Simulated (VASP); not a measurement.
# MgSc2C2 in VASP: a series of runs

Runs on MgSc2C2. Level: PBE. Tasks: single point.

All numbers are computed with VASP 6.6.1; they aren't measurements. Logs are shortened: lines on timing, memory, paths and dates and some standing lists are left out, and cuts for length are marked.

**1. The cell of the first run**

The typed cell holds 5 atoms: a = 4.220 Å, b = 4.220 Å, c = 5.500 Å, α = 90.00°, β = 90.00°, γ = 120.00°.

The cell was built from a structure type or drawn by symmetry, and may not be a known phase.

**2. Single point, PBE**

The input, INCAR:

```
SYSTEM = MgSc2C2
PREC = Accurate
ENCUT = 600
EDIFF = 1E-6
ISMEAR = 0
SIGMA = 0.1
LREAL = .FALSE.
LASPH = .TRUE.
NELM = 120
ALGO = Normal
ISIF = 2
LWAVE = .FALSE.
LCHARG = .FALSE.
GGA = PE
NBANDS = 28
GGA_COMPAT = .FALSE.
```

The input, KPOINTS:

```
regular mesh
0
G
  6 6 4
  0 0 0
```

The input, POSCAR:

```
MgSc2C2
1.0
    4.2199745450     -0.0000000029      0.0000000000
   -2.1099872700      3.6546051608      0.0000000000
    0.0000000000      0.0000000000      5.4998036641
Mg Sc C
1 2 2
Direct
    0.0000000000      0.0000000000      0.3994933252
    0.3333333333      0.6666666667      0.8989654405
    0.6666666667      0.3333333333      0.8989654405
    0.0000000000      0.0000000000      0.7726391371
    0.0000000000      0.0000000000      0.0262728566
```

Potentials or basis: VASP PAW PBE potentials, release 64 (Mg_sv, Sc_sv, C).

Command:

```sh
cat potpaw_PBE.64/Mg_sv/POTCAR potpaw_PBE.64/Sc_sv/POTCAR potpaw_PBE.64/C/POTCAR > POTCAR
mpirun -np 1 vasp_std > vasp.out
```

OUTCAR:

```text
SYSTEM = MgSc2C2
   PREC = Accurate
   ENCUT = 600
   EDIFF = 1E-6
   ISMEAR = 0
   LREAL = .FALSE.
   LASPH = .TRUE.
   NELM = 120
   ISIF = 2
   GGA = PE

 ion  position               nearest neighbor table
   1  0.000  0.000  0.399-   4 2.05   5 2.05
   2  0.333  0.667  0.899-   3 2.44   3 2.44   3 2.44   4 2.53   4 2.53   4 2.53   5 2.54   5 2.54
                             5 2.54
   3  0.667  0.333  0.899-   2 2.44   2 2.44   2 2.44   4 2.53   4 2.53   4 2.53   5 2.54   5 2.54
                             5 2.54
   4  0.000  0.000  0.773-   5 1.39   1 2.05   3 2.53   2 2.53   3 2.53   2 2.53   3 2.53   2 2.53

   5  0.000  0.000  0.026-   4 1.39   1 2.05   3 2.54   2 2.54   3 2.54   2 2.54   3 2.54   2 2.54

  LATTYP: Found a hexagonal cell.
 ALAT       =     4.2199745450
 C/A-ratio  =     1.3032788718

  Lattice vectors:

 A1 = (   4.2199745450,  -0.0000000029,   0.0000000000)
 A2 = (  -2.1099872700,   3.6546051608,   0.0000000000)
 A3 = (   0.0000000000,   0.0000000000,   5.4998036641)

Analysis of symmetry for initial positions (statically):
=====================================================================
 Subroutine PRICEL returns:
 Original cell was already a primitive cell.

 Routine SETGRP: Setting up the symmetry group for a
 hexagonal supercell.

 Subroutine GETGRP returns: Found 12 space group operations
 (whereof 12 operations were pure point group operations)
 out of a pool of 24 trial point group operations.

The static configuration has the point symmetry C_6v.

Analysis of symmetry for dynamics (positions and initial velocities):
=====================================================================
 Subroutine PRICEL returns:
 Original cell was already a primitive cell.

 Routine SETGRP: Setting up the symmetry group for a
 hexagonal supercell.

 Subroutine GETGRP returns: Found 12 space group operations
 (whereof 12 operations were pure point group operations)
 out of a pool of 24 trial point group operations.

The dynamic configuration has the point symmetry C_6v.

 Subroutine INISYM returns: Found 12 space group operations
 (whereof 12 operations are pure point group operations),
 and found     1 'primitive' translations

----------------------------------------------------------------------------------------

                                     Primitive cell

  volume of cell :      84.8198

  direct lattice vectors                    reciprocal lattice vectors
     4.219974545 -0.000000003  0.000000000     0.236968254  0.136813685  0.000000000
    -2.109987270  3.654605161  0.000000000     0.000000000  0.273627371  0.000000000
     0.000000000  0.000000000  5.499803664     0.000000000  0.000000000  0.181824672

  length of vectors
     4.219974545  4.219974545  5.499803664     0.273627371  0.273627371  0.181824672

  position of ions in fractional coordinates (direct lattice)
     0.000000000  0.000000000  0.399493325
     0.333333333  0.666666667  0.898965440
     0.666666667  0.333333333  0.898965440
     0.000000000  0.000000000  0.772639137
     0.000000000  0.000000000  0.026272857

  ion indices of the primitive-cell ions
   primitive index   ion index
                 1           1
                 2           2
                 3           3
                 4           4
                 5           5

----------------------------------------------------------------------------------------

 KPOINTS: regular mesh

Automatic generation of k-mesh.
 Grid dimensions read from file:
 generate k-points for:    6    6    4

 Generating k-lattice:

  Cartesian coordinates                     Fractional coordinates (reciprocal lattice)
     0.039494709  0.022802281  0.000000000     0.166666667  0.000000000  0.000000000
     0.000000000  0.045604562  0.000000000     0.000000000  0.166666667  0.000000000
     0.000000000  0.000000000  0.045456168     0.000000000  0.000000000  0.250000000

  Length of vectors
     0.045604562  0.045604562  0.045456168

  Shift w.r.t. Gamma in fractional coordinates (k-lattice)
     0.000000000  0.000000000  0.000000000

 Subroutine IBZKPT returns following result:
 ===========================================

 Found     21 irreducible k-points:

 Following reciprocal coordinates:
            Coordinates               Weight
  0.000000  0.000000  0.000000      1.000000
  0.166667  0.000000  0.000000      6.000000
  0.333333  0.000000  0.000000      6.000000
  0.500000  0.000000  0.000000      3.000000
  0.166667  0.166667  0.000000      6.000000
  0.333333  0.166667  0.000000     12.000000
[... 13 lines left out ...]
  0.333333  0.166667  0.500000     12.000000
  0.333333  0.333333  0.500000      2.000000
   k-points           NKPTS =     21   k-points in BZ     NKDIM =     21   number of bands    NBANDS=     28
   number of dos      NEDOS =    301   number of ions     NIONS =      5
   total plane-waves  NPLWV =  62208
   dimension x,y,z NGX =    36 NGY =   36 NGZ =   48
   dimension x,y,z NGXF=    72 NGYF=   72 NGZF=   96
   ions per type =               1   2   2
   NGX,Y,Z   is equivalent  to a cutoff of  14.18, 14.18, 14.51 a.u.
   NGXF,Y,Z  is equivalent  to a cutoff of  28.36, 28.36, 29.02 a.u.
 SYSTEM =  MgSc2C2
   PREC   = accura    normal or accurate (medium, high low for compatibility)
   ISTART =      0    job   : 0-new  1-cont  2-samecut
   ICHARG =      2    charge: 1-file 2-atom 10-const
   ISPIN  =      1    spin polarized calculation?
   LNONCOLLINEAR =      F non collinear calculations
   LSORBIT =      F    spin-orbit coupling
   LASPH  =      T    aspherical Exc in radial PAW
   ENCUT  =  600.0 eV  44.10 Ry    6.64 a.u.   8.43  8.43 10.98*2*pi/ulx,y,z
   NELM   =    120;   NELMIN=  2; NELMDL= -5     # of ELM steps
   EDIFF  = 0.1E-05   stopping-criterion for ELM
   LREAL  =      F    real-space projection
   EDIFFG = 0.1E-04   stopping-criterion for IOM
   NSW    =      0    number of steps for IOM
   IBRION =     -1    ionic relax: 0-MD 1-quasi-New 2-CG
   NFREE  =      0    steps in history (QN), initial steepest desc. (CG)
   ISIF   =      2    stress and relaxation
   ISYM   =      2    0-nonsym 1-usesym 2-fastsym
   POTIM  = 0.5000    time-step for ionic-motion
   TEBEG  =    0.0;   TEEND  =   0.0 temperature during run
   PSTRESS=    0.0 pullay stress
   NELECT =      40.0000    total number of electrons
   NUPDOWN=      -1.0000    fix difference up-down
   EMIN   =  10.00;   EMAX   =-10.00  energy-range for DOS
   EFERMI =   0.00;   METHOD = LEGACY
   ISMEAR =     0;   SIGMA  =   0.10  broadening in eV -4-tet -1-fermi 0-gaus
   EFERMI_NEDOS =   21; number of points for ismear=-14 and -15
   IALGO  =     38    algorithm
   IMIX   =      4    mixing-type and parameters
     AMIX     =   0.40;   BMIX     =  1.00
     AMIX_MAG =   1.60;   BMIX_MAG =  1.00
  volume/ion in A,a.u.               =      16.96       114.48
  Fermi-wavevector in a.u.,A,eV,Ry     =   1.274273  2.408026 22.092740  1.623771
  Thomas-Fermi vector in A             =   2.407050
   LORBIT       =      0    0 simple, 1 ext, 2 COOP (PROOUT), +10 PAW based schemes
   GGA     = PE    functional components
   LHFCALC =     F    Hartree Fock is set to
   AEXX    =    0.0000 exact exchange contribution
   IVDW    =     0    specifies the selected vdW correction
   LEPSILON=     F    determine dielectric tensor
   LRPA    =     F    only Hartree local field effects (RPA)
 non-spin polarized calculation
 Gauss-broadening in eV      SIGMA  =   0.10
  energy-cutoff  :      600.00
  volume of cell :       84.82
 maximum number of plane-waves:      2902
 NGX is ok and might be reduce to    36
   NGX = 17   NGY = 17   NGZ = 21

 number of electron      40.0000012 magnetization

 Free energy of the ion-electron system (eV)
  ---------------------------------------------------
  ext. energy  EPLUGINS =         0.00000000
  ---------------------------------------------------
  free energy    TOTEN  =       -29.42407809 eV

  energy without entropy =      -29.40980100  energy(sigma->0) =      -29.41693954

 E-fermi :   3.9954     XC(G=0):  -9.6831

 val. band max:        3.9576414228   @ k =   0.0000   0.0000   0.5000
 cond. band min:       4.0495587189   @ k =   0.0000   0.0000   0.2500
 fundamental gap:      0.0919172961
 Fermi energy:         3.9953628556

 k-point     1 :       0.0000    0.0000    0.0000
  band No.  band energies     occupation
      1     -71.8877      2.00000
      2     -45.8158      2.00000
      3     -45.1219      2.00000
      4     -38.6922      2.00000
      5     -38.6922      2.00000
      6     -38.5725      2.00000
[... 20 lines left out ...]
     27       7.9161      0.00000
     28       8.4429      0.00000

 k-point     2 :       0.1667    0.0000    0.0000
  band No.  band energies     occupation
      1     -71.8876      2.00000
      2     -45.7765      2.00000
      3     -45.1647      2.00000
      4     -38.6923      2.00000
      5     -38.6922      2.00000
      6     -38.5724      2.00000
[... 20 lines left out ...]
     27       7.6744      0.00000
     28       8.1452      0.00000

 k-point     3 :       0.3333    0.0000    0.0000
  band No.  band energies     occupation
      1     -71.8876      2.00000
      2     -45.6741      2.00000
      3     -45.2739      2.00000
      4     -38.6925      2.00000
      5     -38.6922      2.00000
      6     -38.5724      2.00000
[... 20 lines left out ...]
     27       7.4605      0.00000
     28       7.9094      0.00000

 k-point     4 :       0.5000    0.0000    0.0000
  band No.  band energies     occupation
      1     -71.8875      2.00000
      2     -45.5911      2.00000
      3     -45.3603      2.00000
      4     -38.6926      2.00000
      5     -38.6922      2.00000
      6     -38.5724      2.00000
[... 485 lines left out ...]
     27       6.9421      0.00000
     28       7.1084      0.00000

 k-point    20 :       0.3333    0.1667    0.5000
  band No.  band energies     occupation
      1     -71.8876      2.00000
      2     -45.5911      2.00000
      3     -45.3602      2.00000
      4     -38.6925      2.00000
      5     -38.6924      2.00000
      6     -38.5725      2.00000
[... 20 lines left out ...]
     27       7.0683      0.00000
     28       7.8671      0.00000

 k-point    21 :       0.3333    0.3333    0.5000
  band No.  band energies     occupation
      1     -71.8877      2.00000
      2     -45.4765      2.00000
      3     -45.4765      2.00000
      4     -38.6925      2.00000
      5     -38.6925      2.00000
      6     -38.5725      2.00000
[... 20 lines left out ...]
     27       6.6685      0.00000
     28       7.3747      0.00000

------------------------ aborting loop because EDIFF is reached ----------------------------------------

  FORCE on cell =-STRESS in cart. coord.  units (eV):
  Direction    XX          YY          ZZ          XY          YZ          ZX
  --------------------------------------------------------------------------------------
  -------------------------------------------------------------------------------------
  Total        0.2241984      0.2241984     -0.0247754     -0.0000000      0.0000000      0.0000000
  in kB        4.2349238      4.2349238     -0.4679874     -0.0000000      0.0000000      0.0000000
  external PRESSURE =       2.6672867 kB  Pullay stress =       0.0000000 kB

 VOLUME and BASIS-vectors are now :
 -----------------------------------------------------------------------------
  energy-cutoff  :      600.00
  volume of cell :       84.82
      direct lattice vectors                 reciprocal lattice vectors
     4.219974545 -0.000000003  0.000000000     0.236968254  0.136813685  0.000000000
    -2.109987270  3.654605161  0.000000000     0.000000000  0.273627371  0.000000000
     0.000000000  0.000000000  5.499803664     0.000000000  0.000000000  0.181824672

 POSITION                                       TOTAL-FORCE (eV/Angst)
 -----------------------------------------------------------------------------------
      0.00000      0.00000      2.19713        -0.000000     -0.000000     -0.005494
      0.00000      2.43640      4.94413        -0.000000      0.000000      0.005018
      2.10999      1.21820      4.94413         0.000000     -0.000000      0.005018
      0.00000      0.00000      4.24936         0.000000      0.000000     -0.077439
      0.00000      0.00000      0.14450        -0.000000     -0.000000      0.072896
 -----------------------------------------------------------------------------------
    total drift:                                0.000000      0.000000      0.001019

  FREE ENERGIE OF THE ION-ELECTRON SYSTEM (eV)
  ---------------------------------------------------
  free  energy   TOTEN  =       -29.4240780893 eV

  energy  without entropy=      -29.4098009971  energy(sigma->0) =      -29.41693954
```

Run time: 42 s. Hardware: 1 thread of Intel Xeon 6975P-C (Granite Rapids), shared host; peak memory 0.26 GiB.

What came out:

| Property | Result |
| --- | --- |
| Free energy | -29.4241 eV |
| Pressure | 0.3 GPa |
| Largest force | 0.077 eV/Å |
| Band gap on the k mesh | zero (bands 20 and 21 overlap by 0.99 eV) |

Forces in eV/Å, atoms in the order of the input:
```
Mg   0.000  0.000 -0.005
Sc   0.000  0.000  0.005
Sc   0.000  0.000  0.005
C    0.000  0.000 -0.077
C    0.000  0.000  0.073
```

Caveat: the cutoff is under 1.25 times the usual one of these potentials, so pressure, stress and relaxed cells hold a basis-set (Pulay) error.

**3. Single point, PBE**

This run uses another cell than the first one, of 16.89 Å³/atom.

Changes to INCAR since step 2:

```diff
@@ -2,3 +2,3 @@
 PREC = Accurate
-ENCUT = 600
+ENCUT = 750
 EDIFF = 1E-6
```

The input, KPOINTS:

```
regular mesh
0
G
  12 12 8
  0 0 0
```

The input, POSCAR:

```
MgSc2C2
1.0
    4.2139545469      0.0000000000      0.0000000000
   -2.1069772735      3.6493916880      0.0000000000
    0.0000000000      0.0000000000      5.4907989926
Mg Sc C
1 2 2
Direct
    0.0000000000      0.0000000000      0.0000000000
    0.3333333333      0.6666666667      0.5000000000
    0.6666666667      0.3333333333      0.5000000000
    0.0000000000      0.0000000000      0.3727748942
    0.0000000000      0.0000000000      0.6272251058
```

Potentials or basis: VASP PAW PBE potentials, release 64 (Mg_sv, Sc_sv, C).

Command:

```sh
cat potpaw_PBE.64/Mg_sv/POTCAR potpaw_PBE.64/Sc_sv/POTCAR potpaw_PBE.64/C/POTCAR > POTCAR
mpirun -np 1 vasp_std > vasp.out
```

It took 5.9 min on 1 thread of Intel Xeon Platinum 8488C (Sapphire Rapids), shared host; peak memory 0.51 GiB.

Results (log left out):

```yaml
Free_energy: -29.4333 eV
Pressure: 0.2 GPa
Largest_force: 0.050 eV/Å
Band_gap_on_the_k_mesh: zero (bands 20 and 21 overlap by 1.10 eV)
```

Forces in eV/Å, atoms in the order of the input:
```
Mg   0.000  0.000  0.000
Sc   0.000  0.000  0.000
Sc   0.000  0.000  0.000
C    0.000  0.000 -0.050
C    0.000  0.000  0.050
```

Stress tensor (GPa, compression positive):
```
0.26 0.00 0.00
0.00 0.26 0.00
0.00 0.00 0.03
```

Levels at points of the mesh, in eV from the Fermi level:
```
           k point  band 17  band 18  band 19  band 20  band 21  band 22  band 23  band 24
(0.00, 0.00, 0.00)    -5.28    -0.09     0.20     0.20     0.31     0.31     1.58     1.59
(0.50, 0.00, 0.00)    -4.84    -1.74    -0.88    -0.72    -0.64     0.68     1.34     1.65
(0.00, 0.00, 0.50)    -4.56    -0.58     0.01     0.01     0.20     0.20     1.02     1.62
(0.50, 0.00, 0.50)    -3.96    -2.11    -1.94    -0.56     0.77     0.96     1.33     2.13
```

**4. Single point, PBE**

INCAR is that of step 3.

The input, KPOINTS:

```
regular mesh
0
G
  6 6 4
  0 0 0
```

The input, POSCAR:

```
MgSc2C2
1.0
    4.2199745450     -0.0000000029      0.0000000000
   -2.1099872700      3.6546051608      0.0000000000
    0.0000000000      0.0000000000      5.4998036641
Mg Sc C
1 2 2
Direct
    0.0000000000      0.0000000000      0.3994933252
    0.3333333333      0.6666666667      0.8989654405
    0.6666666667      0.3333333333      0.8989654405
    0.0000000000      0.0000000000      0.7726391371
    0.0000000000      0.0000000000      0.0262728566
```

Command:

```sh
cat potpaw_PBE.64/Mg_sv/POTCAR potpaw_PBE.64/Sc_sv/POTCAR potpaw_PBE.64/C/POTCAR > POTCAR
mpirun -np 1 vasp_std > vasp.out
```

Wall time 89 s (1 thread of AMD EPYC 7R13 (Zen 3), shared host); peak memory 0.28 GiB.

Results (log left out):

| Quantity | Value |
| --- | --- |
| Free energy | -29.4178 eV |
| Pressure | 0.2 GPa |
| Largest force | 0.068 eV/Å |
| Band gap on the k mesh | zero (bands 20 and 21 overlap by 0.99 eV) |

Forces in eV/Å, atoms in the order of the input:
```
Mg   0.000  0.000 -0.006
Sc   0.000  0.000  0.005
Sc   0.000  0.000  0.005
C    0.000  0.000 -0.068
C    0.000  0.000  0.064
```

Stress tensor (GPa, compression positive):
```
 0.32  0.00  0.00
 0.00  0.32  0.00
 0.00  0.00 -0.19
```

Levels at points of the mesh, in eV from the Fermi level:
| k point | band 16 | band 17 | band 18 | band 19 | band 20 | band 21 | band 22 | band 23 | band 24 | band 25 |
| --- | --- | --- | --- | --- | --- | --- | --- | --- | --- | --- |
| (0.00, 0.00, 0.00) | -5.34 | -5.34 | -0.14 | 0.15 | 0.15 | 0.24 | 0.24 | 1.49 | 1.51 | 1.51 |
| (0.50, 0.00, 0.00) | -4.93 | -4.90 | -1.79 | -0.93 | -0.76 | -0.70 | 0.61 | 1.28 | 1.58 | 2.88 |
| (0.00, 0.00, 0.50) | -5.32 | -4.61 | -0.63 | -0.04 | -0.04 | 0.14 | 0.14 | 0.94 | 1.54 | 1.54 |
| (0.50, 0.00, 0.50) | -4.87 | -4.01 | -2.14 | -1.98 | -0.63 | 0.70 | 0.90 | 1.26 | 2.07 | 2.37 |

**5. Overview**

```tsv
cell	k mesh	cutoff (eV)	mended	gap on the mesh (eV)	pressure (GPa)	largest force (eV/Å)
a = 4.220, b = 4.220, c = 5.500 Å, angles 90.0, 90.0, 120.0°, 5 atoms	6 × 6 × 4	600	-	none	0.3	0.08
a = 4.214, b = 4.214, c = 5.491 Å, angles 90.0, 90.0, 120.0°, 5 atoms	12 × 12 × 8	750	yes	none	0.2	0.05
a = 4.220, b = 4.220, c = 5.500 Å, angles 90.0, 90.0, 120.0°, 5 atoms	6 × 6 × 4	750	yes	none	0.2	0.07
```

Alike in all rows: task single point; level PBE; potentials or basis VASP PAW PBE potentials, release 64 (Mg_sv, Sc_sv, C); no spin polarisation; smearing gaussian 0.1 eV.

Caveats: the cutoff is under 1.25 times the usual one of these potentials, so pressure, stress and relaxed cells hold a basis-set (Pulay) error (at least some runs).

Absolute energies hang on the potentials; compare differences alone.

The «fundamental gap» in VASP's log is the distance between the sampled levels on either side of the Fermi energy, which even a metal has on a finite mesh.

Checking the settings:

A setting needs another look in one of the VASP runs behind these results (MgSc2C2, PBE, 6×6×4 mesh, Mg_sv Sc_sv). ENCUT = 600 eV leaves little margin over the default cutoff (ENMAX) of the Mg_sv potential. An incomplete basis shows most in the stress, where it acts as a false pressure (Pulay stress), and so also in a relaxed cell. The usual choice for stresses is about 1.3 times the largest ENMAX.

The run was repeated with this line in the INCAR, all else as before:

```
ENCUT = 650
```

|  | first run | second run |
| --- | --- | --- |
| pressure (GPa) | 0.27 | 0.18 |
| largest force on an atom (eV/Å) | 0.077 | 0.075 |

Here the changes are small in absolute terms, which could only be known by checking.

Both runs used VASP 6.6.1, the later one in a build with local bug fixes that don't change this comparison. The second took 77 s on one core of an Intel Xeon Platinum 8375C, on a shared host.
